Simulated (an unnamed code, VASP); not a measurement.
# HfC: VASP beside the unnamed code

Wanted: the spread between two codes on one cell, functional and k mesh. The cell is taken from a series of runs on this material, whose earlier steps may have relaxed, scaled, displaced or heated it; both programs get it as it stands.

Main program and level: unnamed code; plane waves, with VASP 6.6.1 beside it; LDA.

### Step 1. Set-up

It takes space group Fm-3m (No. 225, cubic). The conventional cell has a = 5.294 Å, b = 5.294 Å, c = 5.294 Å, α = 90.00°, β = 90.00°, γ = 90.00°. Hf has 6 C at 2.65 Å nearest. Nearest to C lie 6 Hf at 2.65 Å. Farther neighbours are not listed.

### Step 2. VASP: elastic constants, LDA, pair 1

Elastic constants are differences of stresses under small strains, so they test the stress and the mesh.

Lines of VASP's logs that name or quote its potential files are left out.

INCAR

```
SYSTEM = HfC
PREC = Accurate
ENCUT = 600
EDIFF = 1E-08
NELM = 120
ISMEAR = 0
SIGMA = 0.1
LREAL = .FALSE.
ALGO = Normal
GGA = CA
NBANDS = 13
LASPH = .TRUE.
LORBIT = 11
LWAVE = .FALSE.
LCHARG = .FALSE.
ISIF = 3
IBRION = 6
NFREE = 2
POTIM = 0.015
NSW = 1
GGA_COMPAT = .FALSE.
```

POSCAR

```
HfC
1.0
    0.0000000000      2.6469360299      2.6469360299
    2.6469360299      0.0000000000      2.6469360299
    2.6469360299      2.6469360299      0.0000000000
Hf C
1 1
Direct
    0.5000000000      0.5000000000      0.5000000000
    0.0000000000      0.0000000000      0.0000000000
```

KPOINTS

```
Automatic mesh
0
Gamma
1 1 1
0 0 0
```

The projector-augmented-wave data sets are Hf_pv and C (LDA family, release 64).

On the command line:

```console
$ mpirun -np 2 vasp_std
```

Some long numbers in the logs are rounded to 6 decimals here.

The program printed:

```text
[banner, memory and clock lines left out]
running    2 mpi-ranks, on    1 nodes
 distrk:  each k-point on    2 cores,    1 groups
 distr:  one band on    1 cores,    2 groups

 POSCAR found type information on POSCAR HfC
 POSCAR found :  2 types and       2 ions
 LDA part: xc-table for (Slater(with rela. corr.)+CA(PZ))
 , standard interpolation
|                                                                             |
|           W    W    AA    RRRRR   N    N  II  N    N   GGGG   !!!           |
|           W    W   A  A   R    R  NN   N  II  NN   N  G    G  !!!           |
|           W    W  A    A  R    R  N N  N  II  N N  N  G       !!!           |
|           W WW W  AAAAAA  RRRRR   N  N N  II  N  N N  G  GGG   !            |
|           WW  WW  A    A  R   R   N   NN  II  N   NN  G    G                |
|           W    W  A    A  R    R  N    N  II  N    N   GGGG   !!!           |
|                                                                             |
|     The number of bands has been changed from the values supplied in [...]  |
|     The orbitals not found in the WAVECAR file will be initialized with     |
|     random numbers, which is usually adequate. For correlated               |
|     calculations, however, you should redo the groundstate calculation.     |
|     I found NBANDS = 13. Now, NBANDS = 14.                                  |
|                                                                             |

 POSCAR, INCAR and KPOINTS ok, starting setup
 FFT: planning ... GRIDC
 FFT: planning ... GRID_SOFT
 FFT: planning ... GRID
 WAVECAR not read
 entering main loop
       N       E                     dE             d eps       ncg     rms          rms(c)
DAV:   1     0.297384725596E+02    0.29738E+02   -0.79752E+03    28   0.996E+02
DAV:   2    -0.135377957610E+02   -0.43276E+02   -0.37293E+02    34   0.182E+02
DAV:   3    -0.149992138158E+02   -0.14614E+01   -0.14574E+01    28   0.253E+01
DAV:   4    -0.150107109142E+02   -0.11497E-01   -0.11496E-01    34   0.276E+00
DAV:   5    -0.150108985438E+02   -0.18763E-03   -0.18763E-03    28   0.291E-01    0.223E+01
DAV:   6    -0.193881045321E+02   -0.43772E+01   -0.56228E+01    28   0.282E+01    0.215E+01
DAV:   7    -0.657272459749E+01    0.12815E+02   -0.50119E+00    28   0.119E+01    0.245E+01
DAV:   8    -0.722742154297E+01   -0.65470E+00   -0.33947E-01    28   0.353E+00    0.220E+01
DAV:   9    -0.558937335922E+01    0.16380E+01   -0.43715E-01    28   0.313E+00    0.225E+01
DAV:  10    -0.622513507791E+01   -0.63576E+00   -0.63201E-02    28   0.119E+00    0.298E+01
DAV:  11    -0.105383510867E+02   -0.43132E+01   -0.28468E+01    28   0.599E+00    0.565E+01
DAV:  12    -0.102580826951E+02    0.28027E+00   -0.70384E-02    28   0.160E+00    0.584E+01
DAV:  13    -0.912783065786E+01    0.11303E+01   -0.40785E-02    28   0.100E+00    0.499E+01
DAV:  14    -0.616985333466E+01    0.29580E+01   -0.27011E-01    28   0.249E+00    0.352E+01
[...]
DAV:  26    -0.541878634929E+01   -0.47604E-02   -0.74227E-05    36   0.459E-02    0.477E+00
DAV:  27    -0.541713097561E+01    0.16554E-02   -0.68900E-06    28   0.122E-02    0.453E+00
DAV:  28    -0.540842068572E+01    0.87103E-02   -0.13925E-04    28   0.513E-02    0.272E+00
DAV:  29    -0.540449199419E+01    0.39287E-02   -0.75957E-05    28   0.401E-02    0.137E+00
DAV:  30    -0.540367452017E+01    0.81747E-03   -0.16423E-05    28   0.184E-02    0.896E-01
DAV:  31    -0.540327111104E+01    0.40341E-03   -0.40994E-05    28   0.297E-02    0.178E-01
DAV:  32    -0.540320829682E+01    0.62814E-04   -0.27952E-06    28   0.956E-03    0.116E-01
DAV:  33    -0.540320364130E+01    0.46555E-05   -0.25323E-08    28   0.109E-03    0.106E-01
[...]
DAV:   5    -0.544187056597E+01    0.17555E-01   -0.14366E-01    28   0.377E-01    0.277E+00
DAV:   6    -0.544587690118E+01   -0.40063E-02   -0.14725E-02    28   0.257E-01    0.389E+00
DAV:   7    -0.543186268035E+01    0.14014E-01   -0.32618E-02    28   0.244E-01    0.582E-01
DAV:   8    -0.543085417628E+01    0.10085E-02   -0.80108E-04    28   0.111E-01    0.907E-01
DAV:   9    -0.543038929775E+01    0.46488E-03   -0.90744E-04    28   0.451E-02    0.651E-01
DAV:  10    -0.542999313231E+01    0.39617E-03   -0.66608E-04    28   0.277E-02    0.309E-01
DAV:  11    -0.542987663748E+01    0.11649E-03   -0.74186E-05    34   0.177E-02    0.115E-01
DAV:  12    -0.542985707227E+01    0.19565E-04   -0.44964E-05    28   0.135E-02    0.668E-02
DAV:  13    -0.542985066962E+01    0.64026E-05   -0.67595E-06    28   0.816E-03    0.414E-02
DAV:  14    -0.542984876804E+01    0.19016E-05   -0.39432E-06    28   0.343E-03    0.248E-02
DAV:  15    -0.542984810736E+01    0.66068E-06   -0.33527E-07    28   0.196E-03    0.530E-03
DAV:  16    -0.542984804067E+01    0.66687E-07   -0.17954E-08    28   0.662E-04    0.182E-03
DAV:  17    -0.542984803389E+01    0.67837E-08   -0.65778E-09    14   0.233E-04
  12 F= -.54298480E+01 E0= -.52726952E+01  d E =-.314306E+00
[...]
13 F= -.54298481E+01 E0= -.52727112E+01  d E =-.314274E+00
[...]
14 F= -.54295691E+01 E0= -.52729127E+01  d E =-.313313E+00
[...]
15 F= -.54295692E+01 E0= -.52729108E+01  d E =-.313317E+00
[...]
16 F= -.54295694E+01 E0= -.52729147E+01  d E =-.313309E+00
 Finite differences progress:
  Degree of freedom:   8/  8
  Displacement:        1/  2
  Total:              15/ 16
 bond charge predicted
       N       E                     dE             d eps       ncg     rms          rms(c)
DAV:   1    -0.567468062037E+01   -0.24511E+00   -0.26076E+00    28   0.731E+00    0.542E+00
DAV:   2    -0.569012791101E+01   -0.15447E-01   -0.29534E+00    28   0.452E+00    0.132E+01
DAV:   3    -0.651670906606E+01   -0.82658E+00   -0.62912E+00    28   0.266E+00    0.136E+01
DAV:   4    -0.548662453497E+01    0.10301E+01   -0.18537E-01    28   0.233E+00    0.602E+00
DAV:   5    -0.543432311981E+01    0.52301E-01   -0.88824E-02    28   0.635E-01    0.983E-01
DAV:   6    -0.543743374874E+01   -0.31106E-02   -0.13903E-03    28   0.236E-01    0.282E+00
DAV:   7    -0.548294309982E+01   -0.45509E-01   -0.28397E-02    28   0.537E-01    0.708E+00
DAV:   8    -0.543622223236E+01    0.46721E-01   -0.20544E-03    28   0.256E-01    0.181E+00
DAV:   9    -0.543035457292E+01    0.58677E-02   -0.18019E-04    28   0.832E-02    0.790E-01
DAV:  10    -0.542983267811E+01    0.52189E-03   -0.21896E-05    28   0.255E-02    0.505E-01
DAV:  11    -0.542965482346E+01    0.17785E-03   -0.46348E-06    28   0.144E-02    0.282E-01
DAV:  12    -0.542957544027E+01    0.79383E-04   -0.44662E-06    28   0.128E-02    0.198E-02
DAV:  13    -0.542956990461E+01    0.55357E-05   -0.78813E-07    34   0.438E-03    0.245E-02
DAV:  14    -0.542956941788E+01    0.48673E-06   -0.32510E-08    28   0.105E-03    0.593E-03
DAV:  15    -0.542956934361E+01    0.74272E-07   -0.61595E-09    20   0.526E-04    0.371E-04
DAV:  16    -0.542956934166E+01    0.19478E-08   -0.84363E-10    14   0.228E-04
  17 F= -.54295693E+01 E0= -.52729153E+01  d E =-.313308E+00
 Finite differences progress:
  Degree of freedom:   8/  8
  Displacement:        2/  2
  Total:              16/ 16
```

Wall time 29 s (2 MPI ranks of Intel Xeon Platinum 8488C (Sapphire Rapids), shared host); peak memory about 0.25 GiB.

From OUTCAR (step 2):

```text
ion  position               nearest neighbor table
   1  0.500  0.500  0.500-   2 2.65   2 2.65   2 2.65   2 2.65   2 2.65   2 2.65
   2  0.000  0.000  0.000-   1 2.65   1 2.65   1 2.65   1 2.65   1 2.65   1 2.65

  LATTYP: Found a face centered cubic cell.
 ALAT       =     5.2938720598

 Subroutine GETGRP returns: Found 48 space group operations
 (whereof 48 operations were pure point group operations)

The static configuration has the point symmetry O_h .

 Found      1 irreducible k-points:

   k-points           NKPTS =      1   k-points in BZ     NKDIM =      1   number of bands    NBANDS=     14

   dimension x,y,z NGX =    30 NGY =   30 NGZ =   30
   dimension x,y,z NGXF=    60 NGYF=   60 NGZF=   60

   ENCUT  =  600.0 eV  44.10 Ry    6.64 a.u.   7.48  7.48  7.48*2*pi/ulx,y,z

   NELECT =      14.0000    total number of electrons

 k-points in reciprocal lattice and weights: Automatic mesh
   0.00000000  0.00000000  0.00000000       1.000

 average (electrostatic) potential at core
       1 -39.2942       2 -53.5681

 E-fermi :   4.5132

 k-point     1 :       0.0000    0.0000    0.0000
  band No.  band energies     occupation
    ...
      6       4.4832      1.32936
      7       4.4906      1.25089
      8       4.5351      0.75741
      9       4.5437      0.66655
     10       4.5437      0.66641
     11       5.7622      0.00000
     12       5.7638      0.00000
     13       6.5472      0.00000
     14      13.1260      0.00000

  Total       -0.0114658     -0.1006940     -0.1006940      0.0000000      0.0000000      0.0000000
  in kB       -0.4952850     -4.3496450     -4.3496450      0.0000000      0.0000000      0.0000000
  external PRESSURE =      -3.0648583 kB  Pullay stress =       0.0000000 kB

  energy-cutoff  :      600.00
  volume of cell :       37.09
      direct lattice vectors                 reciprocal lattice vectors
     0.000000000  2.646936030  2.646936030    -0.188897652  0.188897652  0.188897652
     2.646936030  0.000000000  2.646936030     0.188897652 -0.188897652  0.188897652
     2.646936030  2.646936030  0.000000000     0.188897652  0.188897652 -0.188897652

 POSITION                                       TOTAL-FORCE (eV/Angst)
 -----------------------------------------------------------------------------------
      2.64694      2.64694      2.64694         3.511839      0.000000      0.000000
     -0.01500      0.00000      0.00000        -3.511839      0.000000      0.000000
 -----------------------------------------------------------------------------------
    total drift:                               -0.000077      0.000000      0.000000

  FREE ENERGIE OF THE ION-ELECTRON SYSTEM (eV)
  ---------------------------------------------------
  free  energy   TOTEN  =        -5.4295693417 eV

  energy  without entropy=       -5.1162611822  energy(sigma->0) =       -5.27291526

  SYMMETRIZED ELASTIC MODULI (kBar)
 Direction    XX          YY          ZZ          XY          YZ          ZX
 --------------------------------------------------------------------------------
 XX        -466.9822   1557.3524   1557.3524     -0.0000      0.0000      0.0000
 YY        1557.3524   -466.9822   1557.3524     -0.0000     -0.0000      0.0000
 ZZ        1557.3524   1557.3524   -466.9822     -0.0000      0.0000      0.0000
 XY          -0.0000     -0.0000     -0.0000 -10218.3493      0.0000      0.0000
 YZ           0.0000     -0.0000      0.0000      0.0000 -10218.3493      0.0000
 ZX           0.0000      0.0000      0.0000      0.0000      0.0000 -10218.3493
 --------------------------------------------------------------------------------

 Eigenvectors and eigenvalues of the dynamical matrix
 ----------------------------------------------------

   1 f  =    0.000026 THz     0.000160 2PiTHz    0.000852 cm-1     0.000106 meV
             X         Y         Z           dx          dy          dz
      2.646936  2.646936  2.646936     0.000000   -0.967962    0.000000
      0.000000  0.000000  0.000000     0.000000   -0.251097    0.000000

   2 f  =    0.000026 THz     0.000160 2PiTHz    0.000852 cm-1     0.000106 meV
             X         Y         Z           dx          dy          dz
      2.646936  2.646936  2.646936    -0.967962    0.000000    0.000000
      0.000000  0.000000  0.000000    -0.251097    0.000000    0.000000

   3 f  =    0.000026 THz     0.000160 2PiTHz    0.000852 cm-1     0.000106 meV
             X         Y         Z           dx          dy          dz
      2.646936  2.646936  2.646936     0.000000    0.000000   -0.967962
      0.000000  0.000000  0.000000     0.000000    0.000000   -0.251097

   4 f/i=   71.305467 THz   448.025464 2PiTHz 2378.494365 cm-1   294.895584 meV
             X         Y         Z           dx          dy          dz
      2.646936  2.646936  2.646936     0.000000    0.251097    0.000000
      0.000000  0.000000  0.000000     0.000000   -0.967962    0.000000

   5 f/i=   71.305467 THz   448.025464 2PiTHz 2378.494365 cm-1   294.895584 meV
             X         Y         Z           dx          dy          dz
      2.646936  2.646936  2.646936     0.000000    0.000000   -0.251097
      0.000000  0.000000  0.000000     0.000000    0.000000    0.967962

   6 f/i=   71.305467 THz   448.025464 2PiTHz 2378.494365 cm-1   294.895584 meV
             X         Y         Z           dx          dy          dz
      2.646936  2.646936  2.646936    -0.251097    0.000000    0.000000
      0.000000  0.000000  0.000000     0.967962    0.000000    0.000000

 ELASTIC MODULI CONTR FROM IONIC RELAXATION (kBar)
 Direction    XX          YY          ZZ          XY          YZ          ZX
 --------------------------------------------------------------------------------
 XX           0.0000      0.0000      0.0000      0.0000      0.0000      0.0000
 YY           0.0000      0.0000      0.0000      0.0000      0.0000      0.0000
 ZZ           0.0000      0.0000      0.0000      0.0000      0.0000      0.0000
 XY           0.0000      0.0000      0.0000      0.0000      0.0000      0.0000
 YZ           0.0000      0.0000      0.0000      0.0000      0.0000      0.0000
 ZX           0.0000      0.0000      0.0000      0.0000      0.0000      0.0000
 --------------------------------------------------------------------------------

 TOTAL ELASTIC MODULI (kBar)
 Direction    XX          YY          ZZ          XY          YZ          ZX
 --------------------------------------------------------------------------------
 XX        -466.9822   1557.3524   1557.3524     -0.0000      0.0000      0.0000
 YY        1557.3524   -466.9822   1557.3524     -0.0000     -0.0000      0.0000
 ZZ        1557.3524   1557.3524   -466.9822     -0.0000      0.0000      0.0000
 XY          -0.0000     -0.0000     -0.0000 -10218.3493      0.0000      0.0000
 YZ           0.0000     -0.0000      0.0000      0.0000 -10218.3493      0.0000
 ZX           0.0000      0.0000      0.0000      0.0000      0.0000 -10218.3493
 --------------------------------------------------------------------------------

 total charge
# of ion       s       p       d       tot
------------------------------------------
    1        0.242   6.091   1.499   7.833
    2        0.585   1.680   0.000   2.265
--------------------------------------------------
tot          0.828   7.771   1.499  10.098
```

CONTCAR:

```
HfC
   1.00000000000000
     0.0000000000000000    2.6469360299000000    2.6469360299000000
     2.6469360299000000    0.0000000000000000    2.6469360299000000
     2.6469360299000000    2.6469360299000000    0.0000000000000000
  Hf              C
     1     1
Direct
     0.5000000000000000    0.5000000000000000    0.5000000000000000
     0.0028334647740933   -0.0028334647740933   -0.0028334647740933
```

Levels, forces or a CONTCAR printed for this step are those of its last displaced cell, not of the structure at rest.

### Rerun: too coarse a k mesh for elastic constants

The elastic constants of VASP's elastic run in step 2 come from the Γ point alone. They are small differences of stresses, which magnify any error of sampling. VASP doesn't warn of that. The tensor has a negative eigenvalue, which would make the crystal mechanically unstable.

Below, "first run" is VASP's elastic run in step 2. The reruns have denser meshes. The cell needs mending first: a single point on a 16×16×16 mesh shows a stress of up to 47.3 GPa on it. It is relaxed there (ISIF = 3; 2.6 min on 4 ranks, 2 runs), which takes its volume from 18.55 to 11.98 Å³ an atom, and the series runs on that cell. The relaxation frees the cell's shape and the atoms too, within their symmetry. So the new constants are those of the relaxed structure (space group No. 225), which lies 1.410 eV an atom below the first run's on that mesh, and needn't be the material's lowest. Changes from the first run's INCAR to the rerun's:

```diff
+KPAR = 8
```

The rerun's KPOINTS:

```
Automatic mesh
0
Gamma
20 20 20
0 0 0
```

KPAR sets how the ranks divide the work, and VASP may round the number of bands up to suit it. The runs side by side:

| run | k mesh | volume (Å³/atom) | C11 (GPa) | C12 (GPa) | C44 (GPa) | wall time |
| --- | --- | --- | --- | --- | --- | --- |
| first run | 1×1×1 | 18.55 | -46.7 | 155.7 | -1021.8 | 29 s on 2 ranks |
| the same again | 1×1×1 | 18.55 | -46.7 | 155.7 | -1021.8 | 34 s on 2 ranks |
| test | 12×12×12 | 11.98 | 579.2 | 111.2 | 180.2 | 2.1 min on 8 ranks |
| test | 16×16×16 | 11.98 | 570.5 | 114.7 | 172.1 | 5.4 min on 8 ranks |
| rerun | 20×20×20 | 11.98 | 582.5 | 109.3 | 178.9 | 7.8 min on 16 ranks |

The last three rows agree within 12.1 GPa, so the tabulated values have converged to about that. The first run was on 2 MPI ranks of Intel Xeon Platinum 8488C (Sapphire Rapids), shared host. The later ones used another build of VASP 6.6.1, on AMD EPYC (Zen 3 and Zen 4) in virtual machines on shared hosts, so their times compare only roughly.

C11 goes from -46.7 to 582.5 GPa, C12 goes from 155.7 to 109.3 GPa (-29.8 %) and C44 goes from -1021.8 to 178.9 GPa. The rerun's tensor is that of a stable crystal, so the instability came from the set-up. The first constants, modes and cell are no properties of HfC. The unnamed code's run of that pair had the same setting and wasn't repeated, so the pair only shows how the two programs differ on such a set-up. The constants that this study has on 2×2×2 are from a coarser mesh than the series needed too, and shouldn't be taken as converged.

(Part 1 of 2 ends here.)

[Lines on the potential files, build, host, timing and source positions are cut from VASP's logs without a mark.]

[Logs are printed without paths, hosts, clocks, repeated set-up lines and the standing remarks that a program may print on its own settings, such as how far it seeks lower states.]

[Hosts, paths, dates, database ids (printed as entryN), source tags and the programs' standing remarks are cut or masked in the printed files.]

[VASP runs that did not converge can be left out without a line of their own.]
